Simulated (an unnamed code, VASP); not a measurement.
# In11Ga5O24 (partly crystallised 69In2O3-31Ga2O3 (mol %)) in two plane-wave programs, part 2 of 2

Wanted: the spread between two codes on one cell, functional and k mesh.  The structure shown is frame 84 of the unnamed code's trajectory.

VASP 6.6.1 and the unnamed code.

So far: The starting structure; the unnamed code: dynamics, r2SCAN.

### Step 3. VASP: single point, r2SCAN

Level of this step: r2SCAN; plane waves and PAW (In_d, Ga_d, O) (VASP).

The same cell, functional, mesh and smearing now go to VASP, with its own data sets and cutoff.

Lines of VASP's logs that name or quote its potential files are left out.

INCAR reads:

```
SYSTEM = In11Ga5O24
PREC = Accurate
ENCUT = 520
EDIFF = 1E-05
NELM = 100
ISMEAR = -1
SIGMA = 0.025
LREAL = Auto
ALGO = Normal
METAGGA = R2SCAN
LASPH = .TRUE.
NBANDS = 408
LORBIT = 11
LWAVE = .FALSE.
LCHARG = .FALSE.
NCORE = 8
ISIF = 2
```

POSCAR reads:

```
In11Ga5O24
1.0
   10.1176100000      0.0000000000      0.0000000000
    0.0000000000     10.1176100000      0.0000000000
    0.0000000000      0.0000000000     10.1176100000
In Ga O
22 10 48
Direct
    0.7667324595      0.6664716272      0.0289791759
    0.4952948374      0.9455296261      0.7107607429
    0.7850569453      0.4638447222      0.2625224732
    0.1259091821      0.6244063568      0.1620936170
    0.7775354061      0.1346661909      0.2226316294
    0.2960086424      0.1293586133      0.9415069369
    0.7735127169      0.4551568997      0.7580940558
    0.7830900776      0.1175475236      0.7727813189
    0.6505192432      0.8088965675      0.4058863704
    0.2890504773      0.7883284689      0.4922111052
    0.0355716419      0.2944371250      0.0491519242
    0.4825942095      0.6369784959      0.2046530752
    0.3007231945      0.9578546712      0.2053647057
    0.7857883433      0.7919656915      0.7438021430
    0.4899971436      0.2953859657      0.7199131020
    0.0641653513      0.2903650170      0.7431992338
    0.2433381006      0.1290027981      0.4831971187
    0.2515020840      0.4650307731      0.4860041057
    0.9782250947      0.9445906691      0.3494995360
    0.5510095764      0.1401912112      0.4361010160
    0.9965011500      0.9403208861      0.9866361720
    0.9751413624      0.6374232650      0.4910744731
    0.9517069743      0.2881115204      0.4674918286
    0.0715979367      0.5919283309      0.7626801191
    0.2927964213      0.4702889319      0.9457668362
    0.5983923081      0.3136412651      0.0331402377
    0.2895150139      0.7737499271      0.9400836759
    0.5482223569      0.4475562905      0.4414283610
    0.5919876334      0.9519837195      0.0323001183
    0.0912962646      0.9433551995      0.7118973750
    0.4906494716      0.6114784025      0.7215043869
    0.3265988707      0.3082348499      0.1972402573
    0.4024962417      0.7663865280      0.7908784782
    0.1249109226      0.7766162167      0.6383029194
    0.3889159594      0.3044987897      0.5400583735
    0.1684291053      0.8126128602      0.0994602480
    0.6554117030      0.9542866349      0.8603909421
    0.6103417704      0.4700121867      0.6171714466
    0.4097212682      0.9628558523      0.0298687141
    0.6252662437      0.5952789246      0.3500826776
    0.1569738308      0.6335389484      0.3794374363
    0.1345377021      0.2960284099      0.4439783704
    0.6082760652      0.1337470015      0.0906439367
    0.4069834674      0.4745784825      0.8044587605
    0.3657088977      0.6192964544      0.0431228324
    0.1242091759      0.4689447409      0.6443221275
    0.2024786486      0.3120104452      0.8923846640
    0.1338260716      0.1032160757      0.6569634528
    0.3825903548      0.9691320381      0.5373699915
    0.8949247896      0.4539115463      0.4348260113
    0.4183893232      0.1168260093      0.7902953365
    0.6642675494      0.2911458338      0.8658270086
    0.6555204243      0.3142935931      0.3680118131
    0.8791404294      0.2749760072      0.6418907232
    0.6693181492      0.9987338907      0.3420966019
    0.3710658940      0.1542854488      0.3064953087
    0.8957945602      0.7731865530      0.9244080371
    0.1780855360      0.4214829392      0.1429883144
    0.9085347231      0.9557988497      0.7208817102
    0.9133184616      0.6135539915      0.1613424514
    0.6271639251      0.8091041264      0.6092940922
    0.9663349348      0.1411993544      0.9167481253
    0.3999462324      0.4461231457      0.3088278754
    0.6153528353      0.1264626725      0.6344482541
    0.6698321046      0.6280139282      0.8364327148
    0.8628322301      0.7991215317      0.4348556626
    0.9081492566      0.1287260529      0.3847944327
    0.1888291800      0.1566377830      0.1265417426
    0.1722640031      0.9514401128      0.3783106880
    0.6427209588      0.4783936127      0.0984125698
    0.3992148343      0.6095609536      0.5590450709
    0.9136050905      0.9870710573      0.1667290991
    0.4146334955      0.3287930648      0.0375385096
    0.4137439573      0.7988447865      0.3103104389
    0.6260964793      0.7992203692      0.1148492579
    0.1806256616      0.9439383412      0.8780927512
    0.1761186683      0.6272627626      0.8893997693
    0.9629448061      0.4503336262      0.8651153780
    0.9031283080      0.6202156438      0.6821077310
    0.8629903703      0.3067325188      0.1600575630
```

KPOINTS reads:

```
Automatic mesh
0
Gamma
1 1 1
0 0 0
```

PAW data sets: In_d, Ga_d and O (PBE family, release 64).

Started as:

```sh
$ mpirun -np 8 vasp_gam
```

Numbers of over 12 decimals in the logs are rounded to 6 here.

The log of the run:

```text
[banner, memory and clock lines left out]
running    8 mpi-ranks, on    1 nodes
[...]
|                                                                             |
|           W    W    AA    RRRRR   N    N  II  N    N   GGGG   !!!           |
|           W    W   A  A   R    R  NN   N  II  NN   N  G    G  !!!           |
|           W    W  A    A  R    R  N N  N  II  N N  N  G       !!!           |
|           W WW W  AAAAAA  RRRRR   N  N N  II  N  N N  G  GGG   !            |
|           WW  WW  A    A  R   R   N   NN  II  N   NN  G    G                |
|           W    W  A    A  R    R  N    N  II  N    N   GGGG   !!!           |
|                                                                             |
|     For optimal performance we recommend to set                             |
|       NCORE = 2 up to number-of-cores-per-socket                            |
|     NCORE specifies how many cores store one orbital (NPAR=cpu/NCORE).      |
|     This setting can greatly improve the performance of VASP for DFT.       |
[...]
|               ----> ADVICE to this user running VASP <----                  |
|                                                                             |
|     You enforced a specific xc type in the INCAR file but a different       |
|     [... a line on the potential file left out ...]
|     I HOPE YOU KNOW WHAT YOU ARE DOING!                                     |
|                                                                             |

 LDA part: xc-table for (None), standard interpolation
 POSCAR, INCAR and KPOINTS ok, starting setup
[...]
entering main loop
       N       E                     dE             d eps       ncg     rms          rms(c)
DAV:   1     0.179577631203E+05    0.17958E+05   -0.28846E+05   816   0.312E+03
DAV:   2     0.429988553477E+04   -0.13658E+05   -0.12996E+05   816   0.968E+02
DAV:   3    -0.326351821003E+03   -0.46262E+04   -0.43767E+04   968   0.416E+02
DAV:   4    -0.120585391758E+04   -0.87950E+03   -0.84522E+03  1048   0.185E+02
[...]
DAV:  18    -0.103771698494E+04    0.40433E-04   -0.25879E-04  1392   0.851E-02    0.299E-02
DAV:  19    -0.103771700182E+04   -0.16872E-04   -0.18439E-04  1112   0.666E-02    0.311E-02
DAV:  20    -0.103771700679E+04   -0.49688E-05   -0.24936E-05   584   0.270E-02
   1 F= -.10377170E+04 E0= -.10377170E+04  d E =-.130330E-10
```

OUTCAR, selected parts (step 3):

```text
  FREE ENERGIE OF THE ION-ELECTRON SYSTEM (eV)
  ---------------------------------------------------
  free  energy   TOTEN  =     -1037.7170067850 eV

  energy  without entropy=    -1037.7170067850  energy(sigma->0) =    -1037.71700679

[... 1 further part left out ...]
```

The run ends at a pressure of -2.17 GPa, with forces up to 3.2 eV/Å.

### Step 4. Side by side

Known differences besides the PAW data sets themselves: VASP keeps PBE cores, the unnamed code makes them for the functional; the cutoff is 500 eV in the unnamed code and 520 eV in VASP (PREC = Accurate, projectors in real space). Total energies have different zeros and are not compared.

Forces on 10 of the 80 atoms, picked by the larger force of the two programs (eV/Å; atoms numbered as in POSCAR):

```tsv
atom	unnamed code x, y, z	VASP x, y, z
Ga24	-2.768, -0.050, -0.732	-2.859, 0.003, -0.748
Ga29	-0.380, 1.308, -0.476	-0.325, 1.359, -0.460
O39	-1.127, -0.775, 0.120	-1.204, -0.799, 0.093
O48	0.349, 1.716, -0.643	0.375, 1.857, -0.667
O52	0.643, 0.382, -1.526	0.696, 0.361, -1.616
O67	0.198, 1.775, 1.214	0.194, 1.753, 1.238
O71	-0.910, 0.484, -1.280	-0.921, 0.482, -1.365
O72	-0.199, -0.504, -1.398	-0.206, -0.521, -1.457
O75	0.531, -1.493, 0.696	0.540, -1.609, 0.789
O77	1.602, 0.100, 2.585	1.679, 0.118, 2.727
```

The forces differ by 41 meV/Å r.m.s., which is 6.4 % of the r.m.s. force of 0.64 eV/Å (both taken over all components).

### Step 5. Looking for the cause

The difference is large enough to ask for its cause, so further runs change the set-up of one program at a time, as the table lists.

```tsv
run	r.m.s. force difference (% of the r.m.s. force)
as above	6.4
VASP with the data sets In_d_GW, Ga_d_GW and O_GW and a cutoff of 670 eV	11
VASP with the data sets In_d, Ga_h and O_h and a cutoff of 1230 eV	4.6
```

### Step 6. Summary of results

| Quantity | Value |
| --- | --- |
| r.m.s. force difference (single point, r2SCAN) | 6.4 % of the r.m.s. force |

The r.m.s. force difference is 6.4 % of the r.m.s. force (single point, r2SCAN), beyond the 3 % picked in this series as the mark of a large difference. For single point, r2SCAN: no further run halves the r.m.s. force difference. Differences of this kind measure data sets and numerical settings, not the functional's error against experiment.

### A fault in the set-up: the electronic cycle stopped too early

The electronic cycle of VASP's single point of In11Ga5O24 at r2SCAN with ENCUT = 670 ended like this:

```text
DAV:  45    -0.104038113757E+04    0.14991E-04   -0.76339E-05   976   0.182E-01    0.186E+00
DAV:  46    -0.104038107620E+04    0.61364E-04   -0.46020E-05   744   0.742E-02    0.186E+00
DAV:  47    -0.104038106967E+04    0.65301E-05   -0.16917E-05   544   0.502E-02
```

It met EDIFF = 1e-05 eV while the density's residual, rms(c) in the last column, was still 0.19. EDIFF only tests the change in energy from one step to the next, and that can pause while the density is still moving.

The rerun has a tighter EDIFF. Changes to INCAR:

```diff
-EDIFF = 1E-05
+EDIFF = 1E-09
-NELM = 100
+NELM = 300
```

Before and after:

| run | EDIFF (eV) | last rms(c) | largest force (eV/Å) |
| --- | --- | --- | --- |
| first run | 1e-05 | 1.9e-01 | 3.304 |
| the same again | 1e-05 | 2.4e-02 | 3.274 |
| test | 1e-08 | 1.2e-04 | 3.270 |
| rerun | 1e-09 | 5.9e-04 | 3.270 |

The last step of the series changes these results by at most 0.001 eV/Å, which is about how well the rerun is converged in this setting. The first run was on 8 MPI ranks of AMD EPYC 7R43 (Zen 3), shared host. The new runs used another build of VASP 6.6.1, on 16 MPI ranks of AMD EPYC (Zen 3) in a virtual machine, shared host.

Single force components change by up to 0.220 eV/Å. These values supersede the first ones. Other numbers and conclusions above still rest on the first settings, and may be off too.

The r.m.s. difference from the unnamed code's forces goes from 71 to 48 meV/Å.

### A fault in the set-up: the electronic cycle stopped too early and projectors in real space

The electronic cycle of VASP's single point of In11Ga5O24 at r2SCAN with ENCUT = 1230 ended like this:

```text
DAV:  19    -0.103985777323E+04    0.55905E-04   -0.25580E-05   648   0.735E-02    0.951E-02
DAV:  20    -0.103985754544E+04    0.22778E-03   -0.27786E-04  1176   0.977E-02    0.669E-02
DAV:  21    -0.103985755284E+04   -0.73989E-05   -0.38299E-05   736   0.407E-02
```

It met EDIFF = 1e-05 eV while the density's residual, rms(c) in the last column, was still 0.0067. EDIFF only tests the change in energy from one step to the next, and that can pause while the density is still moving.

The input of the same run has LREAL = Auto at a cutoff of 1230 eV. Projectors in real space are an approximation, made from tables in the data sets that end at a certain wave vector. This cutoff goes past that end. A repeat of the run shows the one line in which VASP says so:

```text
WARNING: PSMAXN for non-local potential too small
```

The rerun has a tighter EDIFF and applies the projectors in reciprocal space. Changes to INCAR:

```diff
-EDIFF = 1E-05
+EDIFF = 1E-09
-NELM = 100
+NELM = 300
-LREAL = Auto
+LREAL = .FALSE.
```

Before and after:

| run | EDIFF (eV) | last rms(c) | LREAL | largest force (eV/Å) |
| --- | --- | --- | --- | --- |
| first run | 1e-05 | 6.7e-03 | Auto | 3.137 |
| test | 1e-08 | 4.2e-05 | off | 3.136 |
| rerun | 1e-09 | 7.7e-05 | off | 3.136 |

The last step of the series changes these results by at most 0.001 eV/Å, which is about how well the rerun is converged in these settings. The rerun's log has the line on PSMAXN too, since the cutoff is the same. The first run was on 8 MPI ranks of AMD EPYC 7R43 (Zen 3), shared host. The new runs used another build of VASP 6.6.1, on 16 MPI ranks of AMD EPYC (Zen 3) in a virtual machine, shared host.

Single force components change by up to 0.102 eV/Å. These values supersede the first ones. Other numbers and conclusions above still rest on the first settings, and may be off too.

The r.m.s. difference from the unnamed code's forces goes from 29 to 23 meV/Å.

[Lines on the potential files, build, host, timing and source positions are cut from VASP's logs without a mark.]

[Logs are printed without paths, hosts, clocks, repeated set-up lines and the standing remarks that a program may print on its own settings, such as how far it seeks lower states.]

[Hosts, paths, dates, database ids (printed as entryN), source tags and the programs' standing remarks are cut or masked in the printed files.]
